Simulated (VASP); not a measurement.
# TlInTe2: zone-centre modes, functional by functional, part 4 of 4

How much do the zone-centre frequencies of TlInTe2 depend on the functional? The starting structure is a measured crystal structure from the Crystallography Open Database.

VASP 6.6.1.

Results so far: LDA B2g (2) 187.4 cm⁻¹; LDA at the measured cell B2g (2) 180.6 cm⁻¹; PBEsol B2g (2) 182.4 cm⁻¹; PBE B2g (2) 175.6 cm⁻¹; PBEsol + D3(BJ) B2g (2) 189.7 cm⁻¹.

### 7. Modes with r2SCAN

Level of this step: r2SCAN; plane waves and PAW (Tl_d, Te, In_d) (VASP).

r2SCAN adds the kinetic-energy density, costs more than a GGA and is run with LASPH. The cell comes from a relaxation at this level, not shown (273.05 Å³).

File INCAR:

```
SYSTEM = TlInTe2
PREC = Accurate
ENCUT = 450
EDIFF = 1E-08
NELM = 100
ISMEAR = 0
SIGMA = 0.03
LREAL = .FALSE.
ALGO = Normal
METAGGA = R2SCAN
LASPH = .TRUE.
NBANDS = 47
LORBIT = 11
LWAVE = .FALSE.
LCHARG = .FALSE.
KPAR = 8
IBRION = 6
NFREE = 2
POTIM = 0.015
NSW = 1
ISIF = 2
```

File POSCAR:

```
TlInTe2
1.0
   -4.3302412541      4.3302412541      3.6404943280
    4.3302412541     -4.3302412541      3.6404943280
    4.3302412541      4.3302412541     -3.6404943280
Tl Te In
2 4 2
Direct
    0.7500000000      0.7500000000      0.0000000000
    0.2500000000      0.2500000000      0.0000000000
    0.8227628853      0.6772371147      0.5000000000
    0.3227628853      0.8227628853      0.1455257707
    0.1772371147      0.3227628853      0.5000000000
    0.6772371147      0.1772371147      0.8544742293
    0.2500000000      0.7500000000      0.5000000000
    0.7500000000      0.2500000000      0.5000000000
```

File KPOINTS:

```
Automatic mesh
0
Gamma
4 4 4
0 0 0
```

PAW data sets: Tl_d, Te and In_d (PBE family, release 64).

Run with:

```
$ mpirun -np 8 vasp_std
```

What it wrote:

```text
[banner, memory and clock lines left out]
running    8 mpi-ranks, on    1 nodes
[...]
[... a notice as in an earlier step ...]

 [... a notice as in an earlier step ...]

 LDA part: xc-table for (None), standard interpolation
 POSCAR, INCAR and KPOINTS ok, starting setup
[...]
entering main loop
       N       E                     dE             d eps       ncg     rms          rms(c)
DAV:   1     0.346660625854E+03    0.34666E+03   -0.31979E+04  1222   0.145E+03
DAV:   2    -0.201986060476E+03   -0.54865E+03   -0.52961E+03  1243   0.363E+02
DAV:   3    -0.269288119947E+03   -0.67302E+02   -0.64423E+02  1480   0.137E+02
DAV:   4    -0.272815206433E+03   -0.35271E+01   -0.35057E+01  1446   0.295E+01
[...]
DAV:  19    -0.257106124259E+03   -0.10846E-06   -0.57294E-08  1332   0.102E-03    0.499E-03
DAV:  20    -0.257106124218E+03    0.40714E-07   -0.14447E-08   957   0.588E-04    0.240E-03
DAV:  21    -0.257106124215E+03    0.31523E-08   -0.31255E-09   730   0.408E-04
   1 F= -.25710612E+03 E0= -.25710612E+03  d E =-.137064E-13
[... from here on, the cycles between the ionic steps are left out ...]
   2 F= -.25710607E+03 E0= -.25710607E+03  d E =-.141001E-13
   3 F= -.25710607E+03 E0= -.25710607E+03  d E =-.140920E-13
   4 F= -.25710601E+03 E0= -.25710601E+03  d E =-.131895E-13
   5 F= -.25710601E+03 E0= -.25710601E+03  d E =-.131872E-13
   6 F= -.25710562E+03 E0= -.25710562E+03  d E =-.109191E-13
   7 F= -.25710563E+03 E0= -.25710563E+03  d E =-.285884E-15
   8 F= -.25710562E+03 E0= -.25710562E+03  d E =-.147173E-13
   9 F= -.25710562E+03 E0= -.25710562E+03  d E =-.147203E-13
  10 F= -.25710553E+03 E0= -.25710553E+03  d E =-.144910E-13
  11 F= -.25710553E+03 E0= -.25710553E+03  d E =-.145198E-13
  12 F= -.25710520E+03 E0= -.25710520E+03  d E =-.458722E-14
  13 F= -.25710520E+03 E0= -.25710520E+03  d E =-.456939E-14
 Finite differences progress:
  Degree of freedom:   6/  6
  Displacement:        2/  2
  Total:              12/ 12
```

Wall time 23 min (8 MPI ranks of Intel Xeon Platinum 8124M at 3.00GHz (Skylake/Cascade Lake), shared host); peak memory 5.7 GiB; 3 h of CPU time.

OUTCAR, selected parts (step 7):

```text
  Total        0.0013484      0.0013484     -0.0019248     -0.1152864      0.0000000      0.0000000
  in kB        0.0079117      0.0079117     -0.0112941     -0.6764630      0.0000000      0.0000000
  external PRESSURE =       0.0015098 kB  Pullay stress =       0.0000000 kB

 POSITION                                       TOTAL-FORCE (eV/Angst)
 -----------------------------------------------------------------------------------
      0.00000      0.00000      5.46074        -0.000000      0.000000     -0.000543
      0.00000      0.00000      1.82025        -0.000000      0.000000     -0.000543
      1.53496      2.79528      3.64049         0.021874     -0.021874     -0.022412
      2.79528     -1.53496      3.64049         0.021473      0.021473     -0.021649
      2.79528      1.53496      0.00000        -0.021874      0.021874     -0.022412
      1.53496      5.86520      0.00000        -0.021473     -0.021473     -0.021649
      4.33024     -0.00000      1.80525        -0.000000      0.000000      0.123317
     -0.00000      4.33024      1.82025         0.000000      0.000000     -0.034110
 -----------------------------------------------------------------------------------
    total drift:                                0.000006     -0.000002      0.001612

  FREE ENERGIE OF THE ION-ELECTRON SYSTEM (eV)
  ---------------------------------------------------
  free  energy   TOTEN  =      -257.1051983583 eV

  energy  without entropy=     -257.1051983583  energy(sigma->0) =     -257.10519836

[... 1 part as in an earlier step ...]

[... 2 further parts left out ...]
[key lines of the parts left out:]
E-fermi :   4.7451
```

With r2SCAN the compared modes are at the top B2g (2) 186.7, Eu (2) 159.0 cm⁻¹, at the bottom Eg (1) 21.4, A2u (1) 14.6 cm⁻¹, with 8 more of the listed ones between; the largest shift among the levels compared is +31.7 cm⁻¹, in A2g, from LDA.

### 8. The runs compared

```csv
run,B2g (2),Eu (2),A2u (2),Eg (3),Eu (1),Eg (1),A2u (1),A2g,"imaginary modes, each partner counted",core minutes
LDA,187.4,160.0,140.8,138.7,39.7,32.4,23.6,1.9,0,38.1
LDA at the measured cell,180.6,154.9,137.3,131.9,33.9,22.9,8.9,19.9,0,48.1
PBEsol,182.4,156.3,137.2,134.4,38.5,31.1,23.6,22.4,0,56.8
PBE,175.6,150.8,133.2,126.9,31.5,19.9,13.3,30.6,0,70.4
PBEsol + D3(BJ),189.7,161.9,141.0,142.3,42.1,37.6,33.7,-12.8,1,58.5
r2SCAN,186.7,159.0,142.2,135.6,34.7,21.4,14.6,33.6,0,186.0
```

Modes are in cm⁻¹, degenerate ones as one, matched between runs by symmetry and order. A number in brackets counts the listed modes of one symmetry from the lowest. The symmetry labels come from an automatic analysis and can be wrong where levels nearly coincide. Levels within 1 cm⁻¹ of another in the first run are left out, since their labels are uncertain. Between the highest four and the lowest four, 4 more are left out. Core minutes are wall time times ranks of the run shown, on a shared host.

### 9. What came out

| Property | Result |
| --- | --- |
| B2g (2), LDA | 187.4 cm⁻¹ |
| A2g, LDA | 1.9 cm⁻¹ |
| B2g (2), LDA at the measured cell | 180.6 cm⁻¹ |
| A2g, LDA at the measured cell | 19.9 cm⁻¹ |
| B2g (2), PBEsol | 182.4 cm⁻¹ |
| A2g, PBEsol | 22.4 cm⁻¹ |
| B2g (2), PBE | 175.6 cm⁻¹ |
| A2g, PBE | 30.6 cm⁻¹ |
| B2g (2), PBEsol + D3(BJ) | 189.7 cm⁻¹ |
| A2g, PBEsol + D3(BJ) | -12.8 cm⁻¹ |
| B2g (2), r2SCAN | 186.7 cm⁻¹ |
| A2g, r2SCAN | 33.6 cm⁻¹ |

**Reading.** Among the runs matched mode by mode, on the cells relaxed at each level, the B2g (2) mode of TlInTe2, the highest of the listed ones in the run with LDA, lies between 176 cm⁻¹ (PBE) and 190 cm⁻¹ (PBEsol + D3(BJ)). Among the runs matched mode by mode, on the cells relaxed at each level, the A2g mode of TlInTe2, the lowest of the listed ones in the run with LDA, lies between -12.8 cm⁻¹ (PBEsol + D3(BJ)) and 33.6 cm⁻¹ (r2SCAN). Taking the measured cell, +6.4 % in volume, instead of the one relaxed with LDA moves A2g by +18.0 cm⁻¹. Imaginary modes appear with PBEsol + D3(BJ); there the symmetric structure may be unstable, or the settings too coarse. LASPH is on in some of these runs and off in others, which adds a little to the differences. The mesh isn't converged: on a 6×6×6 mesh, in a run told elsewhere, A2g with LDA is 20.0 cm⁻¹ in place of 1.9. Spin-orbit coupling is left out, which can matter with elements this heavy. Modes within some 5 cm⁻¹ of zero can't be told from slightly imaginary ones on these settings. The frequencies are harmonic, and the splitting of polar modes by their long-range field is left out. Further runs on this material are not shown.

### A fault in the set-up: too coarse a k mesh for the modes

The main run discussed here is shown in an earlier part, not in this one.

The reference modes, of the phonon run of TlInTe2 at LDA with ENCUT = 450, a volume of 30.33 Å³ an atom, a 4×4×4 mesh, PREC = Accurate and EDIFF = 1e-08, come from a 4×4×4 mesh. Force constants can need a much denser mesh than the energy does, above all for a soft mode, which is a small difference of large terms, or where a displacement moves states near the Fermi level. VASP doesn't warn of that.

Below, "first run" is the phonon run of TlInTe2 at LDA with ENCUT = 450, a volume of 30.33 Å³ an atom, a 4×4×4 mesh, PREC = Accurate and EDIFF = 1e-08, whose input and log are not printed here. The reruns have denser meshes. Changes from the first run's INCAR to the rerun's:

```diff
-KPAR = 8
+KPAR = 2
```

The rerun's KPOINTS:

```
Automatic mesh
0
Gamma
10 10 10
0 0 0
```

KPAR sets how the ranks divide the work, and VASP may round the number of bands up to suit it. The runs side by side (optical modes are numbered from each first run's own lowest and followed by their patterns; imaginary ones are negative):

| run | k mesh | optical mode 1 (cm⁻¹) | optical mode 2 (cm⁻¹) | optical mode 16 (cm⁻¹) | wall time |
| --- | --- | --- | --- | --- | --- |
| first run | 4×4×4 | 1.9 | 23.6 | 138.7 | 4.8 min on 8 ranks |
| the same again | 4×4×4 | 1.9 | 23.6 | 138.7 | 3.9 min on 8 ranks |
| test | 6×6×6 | 20.0 | 24.0 | 138.2 | 11 min on 8 ranks |
| test | 8×8×8 | 22.1 | 24.0 | 138.3 | 27 min on 16 ranks |
| rerun | 10×10×10 | 20.2 | 24.0 | 138.2 | 33 min on 16 ranks |

The last three rows agree within 2.2 cm⁻¹, so the tabulated values have converged to about that. The first run was on 8 MPI ranks of Intel Xeon Platinum 8124M at 3.00GHz (Skylake/Cascade Lake), shared host. The later ones used another build of VASP 6.6.1, on AMD EPYC (Zen 3 and Zen 4) in virtual machines on shared hosts, so their times compare only roughly.

The following had the same fault, and got the rerun's setting too:

| run | quantity | first | rerun | wall time of the rerun |
| --- | --- | --- | --- | --- |
| r2SCAN phonon run (step 7) | optical mode 4 (cm⁻¹) | 33.6 | 34.2 | 80 min on 32 ranks |

Optical mode 1 goes from 1.9 to 20.2 cm⁻¹. The rerun replaces the reference's values. Runs above that weren't repeated still carry their own mesh's error, and shouldn't be taken as converged.

[Lines on the potential files, build, host, timing and source positions are cut from VASP's logs without a mark.]

[Logs are printed without paths, hosts, clocks, repeated set-up lines and the standing remarks that a program may print on its own settings, such as how far it seeks lower states.]

[Hosts, paths, dates, database ids (printed as entryN), source tags and the programs' standing remarks are cut or masked in the printed files.]
